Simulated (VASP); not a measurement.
# Si (P6_3/mmc) in VASP: notebook, part 2 of 2

VASP 6.6.1. The steps go on from the part before.

### Step 4. Single point, revPBE

This run uses another cell than the first one, of 14.57 Å³/atom, 0.926 times its volume.

INCAR reads:

```
SYSTEM = Si
PREC = Accurate
ENCUT = 520
EDIFF = 1E-6
ISMEAR = -1
SIGMA = 0.1
LREAL = .FALSE.
LASPH = .TRUE.
NELM = 100
ALGO = Normal
ISIF = 2
LWAVE = .FALSE.
LCHARG = .FALSE.
GGA = RE
NBANDS = 16
```

KPOINTS reads:

```
Automatic mesh
0
G
  17 17 5
  0 0 0
```

POSCAR reads:

```
Si
1.0
    2.7275240995      0.0000000000      0.0000000000
   -1.3637620498      2.3621051596      0.0000000000
    0.0000000000      0.0000000000      9.0476614328
Si
4
Direct
    0.0000000000      0.0000000000      1.0000000000
    0.0000000000      0.0000000000      0.5000000000
    0.3333333333      0.6666666667      0.2500000000
    0.6666666667      0.3333333333      0.7500000000
```

Run with:

```console
$ cat potpaw_PBE.64/Si/POTCAR > POTCAR
$ mpirun -np 1 vasp_std > vasp.out
```

Run time: 64 s. Hardware: 1 thread of Intel Xeon Platinum 8259CL at 2.50GHz (Skylake/Cascade Lake), shared host; peak memory 0.2 GiB.

The run converged. Its results:

| Quantity | Value |
| --- | --- |
| Free energy | -18.7062 eV |
| Pressure | -0.4 GPa |
| Band gap on the k mesh | zero (band 8 reaches 18.68 eV, above the bottom of band 9 at 7.09 eV) |

Stress tensor (GPa, compression positive):
```
-0.99  0.00  0.00
 0.00 -0.99  0.00
 0.00  0.00  0.65
```

Levels at points of the mesh, in eV from the Fermi level:
```
           k point  band 5  band 6  band 7  band 8  band 9  band 10  band 11  band 12
(0.00, 0.00, 0.00)   -6.98    1.00    1.00    8.50    8.50     9.05     9.05     9.74
```

Caveat: the PAW data sets were made with another functional, which shifts forces and pressure a little.

### Step 5. Relaxation of cell and atoms, revPBE

This run uses another cell than the first one, of 15.02 Å³/atom, 0.954 times its volume.

INCAR reads:

```
ALGO = Normal ; EDIFF = 1E-7
EDIFFG = -0.01 ; ENCUT = 600
GGA = RE ; IBRION = 2
ISIF = 3 ; ISMEAR = -1
LASPH = T ; LCHARG = F
LREAL = F ; LWAVE = F
NELM = 60 ; NSW = 80
PREC = Accurate ; SIGMA = 0.1
```

KPOINTS reads:

```
k-points
0
Gamma
  13 13 4
```

POSCAR reads:

```
Si
1.0
    2.7691764586      0.0000000000      0.0000000000
   -1.3845882293      2.3981771607      0.0000000000
    0.0000000000      0.0000000000      9.0441303138
Si
4
Direct
    0.0000000000      0.0000000000      0.0000000000
    0.0000000000      0.0000000000      0.5000000000
    0.3333333333      0.6666666667      0.2500000000
    0.6666666667      0.3333333333      0.7500000000
```

Potentials or basis: VASP PAW PBE potentials, release 64 (Si).

Run with:

```console
$ cat potpaw_PBE.64/Si/POTCAR > POTCAR
$ mpirun -np 1 vasp_std > vasp.out
```

OUTCAR:

```text
EDIFF = 1E-7
   EDIFFG = -0.01
   ENCUT = 600
   GGA = RE
   IBRION = 2
   ISIF = 3
   ISMEAR = -1
   LASPH = T
   LREAL = F
   NELM = 60
   NSW = 80
   PREC = Accurate

 ion  position               nearest neighbor table
   1  0.000  0.000  0.000-   3 2.77   4 2.77   3 2.77   4 2.77   4 2.77   3 2.77
   2  0.000  0.000  0.500-   3 2.77   4 2.77   3 2.77   4 2.77   4 2.77   3 2.77
   3  0.333  0.667  0.250-   1 2.77   2 2.77   1 2.77   2 2.77   1 2.77   2 2.77
   4  0.667  0.333  0.750-   1 2.77   2 2.77   1 2.77   2 2.77   1 2.77   2 2.77

  LATTYP: Found a hexagonal cell.
 ALAT       =     2.7691764586
 C/A-ratio  =     3.2660000000

  Lattice vectors:

 A1 = (   2.7691764586,   0.0000000000,   0.0000000000)
 A2 = (  -1.3845882293,   2.3981771607,   0.0000000000)
 A3 = (   0.0000000000,   0.0000000000,   9.0441303138)

Analysis of symmetry for initial positions (statically):
=====================================================================
 Subroutine PRICEL returns:
 Original cell was already a primitive cell.

 Routine SETGRP: Setting up the symmetry group for a
 hexagonal supercell.

 Subroutine GETGRP returns: Found 24 space group operations
 (whereof 12 operations were pure point group operations)
 out of a pool of 24 trial point group operations.

The static configuration has the point symmetry D_3d.
 The point group associated with its full space group is D_6h.

Analysis of symmetry for dynamics (positions and initial velocities):
=====================================================================
 Subroutine PRICEL returns:
 Original cell was already a primitive cell.

 Routine SETGRP: Setting up the symmetry group for a
 hexagonal supercell.

 Subroutine GETGRP returns: Found 24 space group operations
 (whereof 12 operations were pure point group operations)
 out of a pool of 24 trial point group operations.

The dynamic configuration has the point symmetry D_3d.
 The point group associated with its full space group is D_6h.

 Subroutine INISYM returns: Found 24 space group operations
 (whereof 12 operations are pure point group operations),
 and found     1 'primitive' translations

----------------------------------------------------------------------------------------

                                     Primitive cell

[... 109 lines left out ...]
   ISMEAR =    -1;   SIGMA  =   0.10  broadening in eV -4-tet -1-fermi 0-gaus
   EFERMI_NEDOS =   21; number of points for ismear=-14 and -15
   IALGO  =     38    algorithm
   IMIX   =      4    mixing-type and parameters
     AMIX     =   0.40;   BMIX     =  1.00
     AMIX_MAG =   1.60;   BMIX_MAG =  1.00
  volume/ion in A,a.u.               =      15.02       101.33
  Fermi-wavevector in a.u.,A,eV,Ry     =   1.053372  1.990585 15.096934  1.109593
  Thomas-Fermi vector in A             =   2.188491
   LORBIT       =      0    0 simple, 1 ext, 2 COOP (PROOUT), +10 PAW based schemes
   GGA     = RE    functional components
   LHFCALC =     F    Hartree Fock is set to
   AEXX    =    0.0000 exact exchange contribution
   IVDW    =     0    specifies the selected vdW correction
   LEPSILON=     F    determine dielectric tensor
   LRPA    =     F    only Hartree local field effects (RPA)
 conjugate gradient relaxation of ions
 non-spin polarized calculation
  energy-cutoff  :      600.00
  volume of cell :       60.06
 maximum number of plane-waves:      2046
 NGX is ok and might be reduce to    24
   NGX = 11   NGY = 11   NGZ = 37

--------------------------------------- Ionic step        1  -------------------------------------------

 number of electron      16.0000001 magnetization

 Free energy of the ion-electron system (eV)
  ---------------------------------------------------
  ext. energy  EPLUGINS =         0.00000000
  ---------------------------------------------------
  free energy    TOTEN  =       -18.68154405 eV

  energy without entropy =      -18.62730115  energy(sigma->0) =      -18.65442260

 E-fermi :   9.6980     XC(G=0): -11.0383

 val. band max:        9.6819848769   @ k =   0.3846   0.1538   0.0000
 cond. band min:       9.7001623779   @ k =   0.3077   0.3077   0.0000
 fundamental gap:      0.0181775011
 Fermi energy:         9.6979949409

 k-point     1 :       0.0000    0.0000    0.0000
  band No.  band energies     occupation
      1      -4.3720      2.00000
      2      -2.6041      2.00000
      3      -2.6031      2.00000
      4       2.2485      2.00000
      5       3.0196      2.00000
      6      11.0215      0.00000
      7      11.0234      0.00000
      8      17.7461      0.00000
      9      17.7461      0.00000
     10      18.3255      0.00000
     11      18.3255      0.00000
     12      18.9670      0.00000
[... 534 lines left out ...]
--------------------------------------- Ionic step        6  -------------------------------------------

 number of electron      16.0000000 magnetization

 Free energy of the ion-electron system (eV)
  ---------------------------------------------------
  ext. energy  EPLUGINS =         0.00000000
  ---------------------------------------------------
  free energy    TOTEN  =       -18.70214443 eV

  energy without entropy =      -18.65327723  energy(sigma->0) =      -18.67771083

 E-fermi :  10.1566     XC(G=0): -11.1793

 val. band max:       10.1193638289   @ k =   0.3077   0.3077   0.0000
 cond. band min:      10.3001528480   @ k =   0.3077   0.3077   0.2500
 fundamental gap:      0.1807890191
 Fermi energy:        10.1566454353

 k-point     1 :       0.0000    0.0000    0.0000
  band No.  band energies     occupation
      1      -4.2359      2.00000
      2      -2.4669      2.00000
      3      -2.4614      2.00000
      4       2.3840      2.00000
      5       3.1850      2.00000
      6      11.1969      0.00006
      7      11.1976      0.00006
      8      18.7518      0.00000
      9      18.7518      0.00000
     10      19.2963      0.00000
     11      19.2963      0.00000
     12      20.0002      0.00000
[... 376 lines left out ...]
  FREE ENERGIE OF THE ION-ELECTRON SYSTEM (eV)
  ---------------------------------------------------
  free  energy   TOTEN  =       -18.7021444306 eV

  energy  without entropy=      -18.6532772266  energy(sigma->0) =      -18.67771083

 reached required accuracy - stopping structural energy minimisation
```

OSZICAR:

```text
N       E                     dE             d eps       ncg     rms          rms(c)
DAV:   1     0.299645404516E+02    0.29965E+02   -0.69141E+03  1512   0.124E+03
DAV:   2    -0.160947971947E+02   -0.46059E+02   -0.43498E+02  1944   0.148E+02
DAV:   3    -0.187228799286E+02   -0.26281E+01   -0.24648E+01  2112   0.286E+01
[... 40 lines left out ...]
       N       E                     dE             d eps       ncg     rms          rms(c)
DAV:   1    -0.187021465611E+02   -0.48957E-05   -0.15689E-04  1752   0.756E-02    0.784E-03
DAV:   2    -0.187021452035E+02    0.13576E-05   -0.32832E-06  1844   0.139E-02    0.445E-03
DAV:   3    -0.187021444318E+02    0.77165E-06   -0.15133E-06  1788   0.704E-03    0.384E-04
DAV:   4    -0.187021444306E+02    0.12554E-08   -0.59678E-08   896   0.182E-03
   6 F= -.18702144E+02 E0= -.18677711E+02  d E =-.151717E-02
```

CONTCAR:

```text
Si
   1.00000000000000
     2.7225484261497224    0.0000000000000000    0.0000000000000000
    -1.3612742130748612    2.3577961000700487    0.0000000000000000
     0.0000000000000000   -0.0000000000000000    9.0346030816413538
  Si
     4
Direct
     1.0000000000000000    0.0000000000000000    0.0000000000000000
     1.0000000000000000    0.0000000000000000    0.5000000000000000
     0.3333333332999970    0.6666666667000030    0.2500000000000000
     0.6666666667000030    0.3333333332999970    0.7500000000000000

  0.00000000E+00  0.00000000E+00  0.00000000E+00
  0.00000000E+00  0.00000000E+00  0.00000000E+00
  0.00000000E+00  0.00000000E+00  0.00000000E+00
  0.00000000E+00  0.00000000E+00  0.00000000E+00
```

Run time: 2.3 min. Hardware: 1 thread of Intel Xeon Platinum 8259CL at 2.50GHz (Skylake/Cascade Lake), shared host; peak memory 0.21 GiB.

Results:

| Property | Result |
| --- | --- |
| Free energy | -18.7021 eV |
| Relaxed volume | 14.50 Å³/atom |
| Relaxed cell | a = 2.723 Å, b = 2.723 Å, c = 9.035 Å, α = 90.00°, β = 90.00°, γ = 120.00° |
| Space group after relaxing (to 0.05 Å) | P6_3/mmc (No. 194) |
| Energy gained by relaxing | 5.2 meV/atom |
| Ionic steps | 6 |
| Pressure after relaxing | 0.1 GPa |

The path:
```csv
step,energy change (eV),largest force (eV/Å),pressure (GPa),volume (Å³)
1,0.0000,0.0000,-2.67,60.06
2,-0.0191,0.0000,0.20,57.91
3,-0.0191,0.0000,0.13,57.97
4,-0.0202,0.0000,0.11,57.98
5,-0.0206,0.0000,0.09,57.99
6,-0.0206,0.0000,0.09,58.00
```

Final structure:
```
Si
1.0
     2.72255    0.00000    0.00000
    -1.36127    2.35780    0.00000
     0.00000    0.00000    9.03460
Si
4
Direct
  0.00000 0.00000 0.00000
  0.00000 0.00000 0.50000
  0.33333 0.66667 0.25000
  0.66667 0.33333 0.75000
```

Caveat: the bands computed are all filled at some k points, so no gap is given; the PAW data sets were made with another functional, which shifts forces and pressure a little.

### Step 6. Summary

| task | cell | k mesh | cutoff (eV) | gap on the mesh (eV) | pressure (GPa) |
| --- | --- | --- | --- | --- | --- |
| single point | a = 2.798, b = 2.798, c = 9.283 Å, angles 90.0, 90.0, 120.0°, 4 atoms | 15 × 15 × 4 | 520 | none | -5.7 |
| single point | a = 2.833, b = 2.833, c = 9.396 Å, angles 90.0, 90.0, 120.0°, 4 atoms | 15 × 15 × 4 | 520 | none | -7.6 |
| single point | a = 2.728, b = 2.728, c = 9.048 Å, angles 90.0, 90.0, 120.0°, 4 atoms | 17 × 17 × 5 | 520 | none | -0.4 |
| relaxation of cell and atoms | relaxed from a = 2.769, b = 2.769, c = 9.044 Å, angles 90.0, 90.0, 120.0°, 4 atoms | 13 × 13 × 4 | 600 | - | 0.1 |

Alike in all rows: level revPBE; potentials or basis VASP PAW PBE potentials, release 64 (Si); no spin polarisation; smearing fermi-dirac 0.1 eV.

Caveats: the PAW data sets were made with another functional, which shifts forces and pressure a little; the bands computed are all filled at some k points, so no gap is given (some runs).

Total energies depend on the potentials used, so only differences within one code and one set of settings carry meaning.

A closer look at the VASP input:

There is a warning in the output of one of the VASP runs behind these results (Si, revPBE, 13×13×4 mesh):

```
Your highest band is occupied at some k-points! Unless you are
performing a calculation for an insulator or semiconductor, without
unoccupied bands, you have included TOO FEW BANDS!! Please increase
the parameter NBANDS in file INCAR to ensure that the highest band
is unoccupied at all k-points. It is always recommended to include
a few unoccupied bands to accelerate the convergence of
molecular-dynamics runs (even for insulators or semiconductors),
since the presence of unoccupied bands improves wavefunction
prediction and helps to suppress 'band-crossings'.
```

With 12 bands the highest one wasn't always empty. A run without an empty band can't tell whether further states should be occupied, and if they should, its results are off.

The run was repeated with this line in the INCAR, all else as before:

```
NBANDS = 18
```

The warning no longer appears.

|  | first run | second run |
| --- | --- | --- |
| energy per atom, σ → 0 (eV) | -4.6694 | -4.6694 |
| relaxed volume per atom (Å³) | 14.50 | 14.50 |
| relaxed length of the first cell vector (Å) | 2.723 | 2.723 |
| relaxed length of the third cell vector (Å) | 9.035 | 9.034 |

Here the values hardly move, which could only be known by checking.

Both runs used VASP 6.6.1, the later one in a build with local bug fixes. The second took 81 s on one core of an Intel Xeon 6975P-C, on a shared host.
